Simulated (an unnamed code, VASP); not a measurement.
# SiTe2: VASP beside the unnamed code, part 2 of 2

Aim: how closely do two programs agree when they are given the same cell, functional and k mesh? The cell is taken from a series of runs on this material, whose earlier steps may have relaxed, scaled, displaced or heated it; both programs get it as it stands.

VASP 6.6.1 and the unnamed code.

So far: Set-up; VASP: zone-centre phonons, PBE.

## 3. The unnamed code: zone-centre phonons, PBE

Level of this step: the unnamed code beside VASP: Kohn-Sham DFT, plane waves, PBE (unnamed code).

The unnamed code runs on its PAW soft_1 files.

The same cell, functional, mesh and smearing now go to the unnamed code, which takes its cutoff from its data sets.

File input.yaml:

```yaml
crystal:
  lattice:
    - [3.6853824772, 0.0, 0.0]
    - [-1.8426912386, 3.0986746096, 0.0]
    - [0.0, 0.0, 31.0]
  atoms:
    - { symbol: Si, position: [0.3306349752, 0.6612699504, 0.3225806452] }
    - { symbol: Te, position: [0.6680158457, 0.3360316915, 0.3835011921] }
    - { symbol: Te, position: [0.6680158457, 0.3360316915, 0.2616600983] }
  periodic: [true, true, false]
kpoints:
  mp_grid: { grid: [15, 15, 1] }
hamiltonian:
  xc: pbe
  pseudopotentials: { kind: paw, paw: { folder: soft_1 } }
scf:
  occupations: { method: methfessel_paxton, width: 0.2 }
output:
  eigenvalues: true
phonons:
  method: dfpt
```

Launch:

```sh
> dft run input.yaml --threads 4 --pin off --max-ram 16384MiB --backend cpu --events-out ev --progress --plain --runs-dir out
```

Numbers of over 12 decimals in the logs are rounded to 6 here.

Output:

```text
Warning: crystal.symmetry: narrowed to the stabiliser of the run's FFT grids — unitary ops 4 → 2. A phonons.method: dfpt run fills in the rows of the dynamical matrix that it does not solve by its symmetry operations, which is exact only for operations that map its FFT grids onto themselves: filled in by any other, the frequencies could depend on the order in which like atoms are typed, or, by more than the grids' own error, on where the crystal sits among the grids' points. Excluded: 2 operations. The run can therefore solve more perturbations, solve them on more k-points, or both, and cost more. [rest of the remark cut]
Engine: dft, aarch64-unknown-linux-gnu
Pseudopotentials: kind: paw
Pseudopotential: Si, paw, valence charge 4, recommended cutoff 420 eV (normal), soft_1/Si.paw
Pseudopotential: Te, paw, valence charge 16, recommended cutoff 420 eV (normal), soft_1/Te.paw
Functional definition: PBE
  parameter kappa = 0.804
  parameter beta = 0.066725
  exchange = pbe_x(kappa = kappa, mu = beta*pi^2/3)
  correlation = pbe_c(beta = beta)
Crystal: 3 atoms, lattice volume = 354.014 Å³
Basis set: ecut = 420 eV, 6843 PW (Γ), exchange–correlation on 50×50×432 points (8 copies of the dense FFT grid, shifted against one another)
Bands: 22, of which v1, the nominal top of the filled ones, is band 18 counted from 1 (17 counted from 0)
Symmetry: 4 space group operations
k-points: 64 of 225 (irreducible under 2 space group operations, time reversal used)
Non-local potential: Si, projectors of the file, l = 0: 2, l = 1: 2, l = 2: 1
Non-local potential: Te, projectors of the file, l = 0: 2, l = 1: 2, l = 2: 2, l = 3: 1
PAW form: soft (Blöchl's): semilocal exchange-correlation on the pseudo side does not see the compensation charge
PAW one-centre angular grid: Si, 110 points (default); XC on 64 Gauss nodes
PAW one-centre angular grid: Te, 590 points (default); XC on 64 Gauss nodes
Initial density: superposition of atomic densities (neutral atoms: chi_scale 0, normalization atom)
Initial wavefunctions: pseudopotential atomic-orbital guess
Functional: x = pbe(κ = 0.804, μ = 0.219515), c = pbe(β = 0.066725)
iter 1 solved again at ethr=1.40e-3 eV; its pass at ethr=3.10e-3 eV (dr2=5.04e-1 eV) is discarded
SCF iter   1: F=—  HF=-14595.104844 eV  |F-HF|=—  |Δ(HF+E_count)|=         —  Δρ=8.32e-3  dr2=5.23e-1  ethr=1.40e-3  ⟨swp⟩=1.4  Hψ=13061  notcnv=0
preconditioner: auto → LDOS  [metal: Δε(μ)=0.029 eV  Ē_g=7.864 eV  σ=0.200 eV  W_gap=0.12  n_scr=18 (ndim 8)  ℏωp=7.9 eV  f_vac=0.733  D(μ)=1.60/eV (n_scr^D=8)  β→1.0]
SCF iter   2: F=—  HF=-14595.042493 eV  |F-HF|=—  |Δ(HF+E_count)|=   6.24e-2  S|Δr|=    0.00e0  Δρ=2.90e-3  dr2=1.37e-1  ethr=1.40e-3  ⟨swp⟩=4.0  Hψ=3110  notcnv=0  defer=2
SCF iter   3: F=—  HF=-14595.024448 eV  |F-HF|=—  |Δ(HF+E_count)|=   1.80e-2  S|Δr|=    0.00e0  Δρ=1.21e-3  dr2=1.43e-2  ethr=3.81e-4  ⟨swp⟩=3.6  Hψ=3570  notcnv=0  defer=7
SCF iter   4: F=—  HF=-14595.021697 eV  |F-HF|=—  |Δ(HF+E_count)|=   2.75e-3  S|Δr|=    0.00e0  Δρ=1.67e-4  dr2=2.57e-4  ethr=3.98e-5  ⟨swp⟩=3.7  Hψ=3053  notcnv=0  defer=7
SCF iter   5: F=—  HF=-14595.021711 eV  |F-HF|=—  |Δ(HF+E_count)|=   1.44e-5  S|Δr|=    0.00e0  Δρ=4.15e-5  dr2=1.15e-5  ethr=7.13e-7  ⟨swp⟩=3.7  Hψ=2950  notcnv=0  defer=7
SCF iter   6: F=—  HF=-14595.021715 eV  |F-HF|=—  |Δ(HF+E_count)|=   3.85e-6  S|Δr|=    0.00e0  Δρ=6.37e-6  dr2=1.48e-7  ethr=3.18e-8  ⟨swp⟩=3.8  Hψ=3304  notcnv=0  defer=7
SCF iter   7: F=—  HF=-14595.021761 eV  |F-HF|=—  |Δ(HF+E_count)|=   4.60e-5  S|Δr|=    0.00e0  Δρ=1.57e-6  dr2=8.96e-9  ethr=4.11e-10  ⟨swp⟩=3.5  Hψ=3226  notcnv=0  defer=7
SCF iter   8: F=—  HF=-14595.021761 eV  |F-HF|=—  |Δ(HF+E_count)|=   2.81e-8  S|Δr|=    0.00e0  Δρ=5.47e-7  dr2=1.01e-9  ethr=2.49e-11  ⟨swp⟩=3.0  Hψ=2994  notcnv=0  defer=7
SCF iter   9: F=—  HF=-14595.021761 eV  |F-HF|=—  |Δ(HF+E_count)|=   2.41e-9  S|Δr|=    0.00e0  Δρ=1.50e-7  dr2=6.77e-11  ethr=2.80e-12  ⟨swp⟩=3.1  Hψ=3052  notcnv=0  defer=7
SCF iter  10: F=-14595.021761 eV  HF=-14595.021761 eV  |F-HF|=2.91e-11  |Δ(HF+E_count)|=  8.28e-10  S|Δr|=    0.00e0  Δρ=4.34e-8  dr2=6.92e-12  ethr=1.00e-12  ⟨swp⟩=16.3  Hψ=11832  notcnv=0
SCF 1 converged in 10 iterations: F = -14595.021761 eV  dr2 = 6.92e-12
  greatest PAW one-centre occupation: 0.998 electrons in one spin orbital (limit 2), on the Te atom at site 2 (counted from 0), in its partial waves of l = 2
DFPT response loops at Γ: preconditioner auto → none (partly filled bands, converged f_vac=0.736); β = 0.50; Broyden in place of MSR1
SCF converged after 10 iterations
Stability not checked: this state was not tested for a lower state beside it, because cold or Methfessel-Paxton smearing, or corrected tetrahedra, fill the levels in a way that the test cannot read (fill_not_monotonic; see scf.lower_state_search)
Free energy (F): -14595.021761 eV
Harris-Foulkes:  -14595.021761 eV  (|F-HF|=2.91e-11)
Internal energy: -14595.025462 eV  (E = F + TS)
E sigma→0 (E₀):  -14595.022686 eV
Entropy (-TS):   0.003701 eV (1.234 meV/atom)
Fermi energy:    -4.985789 eV
Step filling:    the computed levels leave a gap of 0.0339 eV = 0.2 smearing widths at the electron count; against every level under it full and every level over it empty, smearing changes F+E_penalty+E_count by +1.497 meV and its σ→0 estimate by +0.571 meV
--- Per-component energies (eV) ---
  E_band       = -992.983201
  E_kinetic    = 381.936668
  E_local      = -61010.500763  (includes V_loc(G=0)·N_el)
  E_nonlocal   = 152.262687
  E_hartree    = 30261.160422
  E_xc         = -300.441792
  E_vxc        = -250.174957  (∫ρ·V_xc dr)
  E_paw        = -9850.946790  (= ΣΔE_a)
  E_vpaw       = -788.827799  (= ΣTr[D̂ρ^β])
  E_aug_tail   = 0.000217  (compensation charges beyond the density's cutoff)
  E_ewald      = 25771.503889
  E_smearing   = 0.003701  (= −TS)
  E_closure    = -0.000000  (closes the sum)
  Σ components = -14595.021761   (vs F -14595.021761, Δ=0.00e0)
--- Band table (eV; the first three rows and the last of 64) ---
  k-point 0: bands = [... 14 lower, -4.7489, -4.4555, -3.7826, -3.5412, -3.3062, -1.6413 (-1.6413°), -1.4718, -0.9259]
  k-point 1: bands = [... 14 lower, -5.1842, -4.9136, -3.8017, -3.6532, -3.4400, -1.6860 (-1.6860°), -1.4896, -0.7704]
  k-point 2: bands = [... 14 lower, -6.3362, -5.2997, -4.8451, -3.9419, -3.3440, -2.0374, -1.1843, -0.5433]
  k-point 63: bands = [... 14 lower, -8.8088, -8.3098, -6.7067, -5.8228, -4.7552, -2.6895, -0.8022, -0.6296]
  ° read free of the cell's end (the report's vacuum.weakly_bound_levels)
--- Phonons (Γ-DFPT): 9 representative perturbations + reference, on 64 of 225 k-points (Σ response iterations 34) ---
  ASR residual: 7.454e-5 → 0.000e0 eV/Å²; symmetrization residual: 6.525e-6 eV/Å²
  The last average, over the group as it would stand without the narrowing to the FFT grids, took up to 3.654e-6 eV/Å² of the zone centre's force constants
  ASR residual per site (eV/Å²): 3.91e-5 7.42e-5 7.45e-5
  Γ frequencies (cm⁻¹): 0.00 0.00 0.00 45.27 45.33 114.50 131.18 146.53 151.91
  non-analytic LO–TO correction: not included (Born effective charges unavailable; polar crystals: no LO–TO splitting at Γ)
```

Run time: 2.2 min. Hardware: 4 threads of Arm Neoverse V2, shared host; peak memory 1.8 GiB.

## 4. Comparison

Known differences besides the potentials themselves: the unnamed code cuts the interaction across the vacuum, VASP repeats the sheet with a dipole correction (LDIPOL); the data sets hold 36 valence electrons in the unnamed code (on its PAW soft_1 files) and 16 in VASP; the cutoff is 420 eV in the unnamed code and 500 eV in VASP. Total energies have different zeros and are not compared.

Compared:

```csv
quantity,unnamed code,VASP,difference
frequency 1 of the sorted lists (cm⁻¹),0.0,-173.1,+173.1
```

That frequency is where the two lists differ most. Here are all the zone-centre modes by rising frequency (cm⁻¹; imaginary ones negative). Three are rigid translations and should lie at zero:

```csv
program,modes
unnamed code,"0.0, 0.0, 0.0, 45.3, 45.3, 114.5, 131.2, 146.5, 151.9"
VASP,"-173.1, 0.0, 0.0, 47.3, 49.3, 114.9, 148.3, 148.9, 153.1"
```

Not compared: the zone-centre modes one by one (VASP has an acoustic mode far from zero). Where the cell holds vacuum, a pressure given here is an average over it and none of the material.

## 5. Outcome

```yaml
difference_in_frequency_1_of_the_sorted_lists_zone_centre_phonons_pbe: 173 cm⁻¹
```

**Reading.** The difference in frequency 1 of the sorted lists is 173 cm⁻¹ (zone-centre phonons, PBE). The data sets hold unlike numbers of valence electrons (36 in the unnamed code and 16 in VASP), so part of the differences may come from the potentials. What causes the difference of the zone-centre phonons, PBE pair stays open here. Such differences can come from data sets, numerical settings and the points named under the comparisons, not from the functional's error against experiment.

## Rerun: the dipole correction in a response run

The run discussed here is shown in an earlier part, not in this one.

The input of VASP's phonon run of SiTe2 at PBE combines linear response (IBRION = 8) with the dipole correction (LDIPOL). VASP doesn't warn of that, but in this version the combination can spoil the modes that move atoms along the normal. The modes show it: a free slab can be moved in any direction at no cost, so three of them must be zero, yet only two lie within 10 cm⁻¹ of zero.

The rerun leaves the dipole correction out. Changes to INCAR:

```diff
-LDIPOL = .TRUE.
-IDIPOL = 3
-DIPOL = 0.5 0.5 0.323
-LVHAR = .TRUE.
-KPAR = 2
+KPAR = 8
```

KPAR shares the k points among the ranks. The runs side by side:

| run | LDIPOL |
| --- | --- |
| first run | on |
| rerun | off |
| finite displacements | on |

The modes in cm⁻¹, with imaginary ones negative and each column sorted, so that a row need not be the same vibration throughout:

| no. | first run | rerun | finite displacements | unnamed code, unchanged |
| --- | --- | --- | --- | --- |
| 1 | -173.1 | 0.0 | 0.0 | 0.0 |
| 2 | 0.0 | 0.0 | 0.0 | 0.0 |
| 3 | 0.0 | 0.0 | 0.0 | 0.0 |
| 4 | 47.3 | 47.3 | 45.5 | 45.3 |
| 5 | 49.3 | 49.3 | 45.6 | 45.3 |
| 6 | 114.9 | 114.9 | 114.9 | 114.5 |
| 7 | 148.3 | 134.9 | 133.7 | 131.2 |
| 8 | 148.9 | 148.3 | 148.3 | 146.5 |
| 9 | 153.1 | 153.1 | 153.1 | 151.9 |

Finite displacements (IBRION = 6) are an independent check, and do work with the dipole correction. Row by row, the rerun and that check differ by at most 3.8 cm⁻¹. Differences are taken before rounding. The first run was on 2 MPI ranks of Intel Xeon Platinum 8488C (Sapphire Rapids), shared host. The new runs used another build of VASP 6.6.1, on 8 MPI ranks of AMD EPYC (Zen 4) in a virtual machine, shared host.

Row by row, the first run and the rerun differ most at no. 1 (-173.1 against 0.0 cm⁻¹) and no. 7 (148.3 against 134.9 cm⁻¹). Row by row, the rerun and the unnamed code differ by at most 4.0 cm⁻¹. The new values replace the first ones. The other numbers above are still those of the first settings.

[Lines on the potential files, build, host, timing and source positions are cut from VASP's logs without a mark.]

[Logs are printed without paths, hosts, clocks, repeated set-up lines and the standing remarks that a program may print on its own settings, such as how far it seeks lower states.]

[Hosts, paths, dates, database ids (printed as entryN), source tags and the programs' standing remarks are cut or masked in the printed files.]

[VASP runs that did not converge can be left out without a line of their own.]
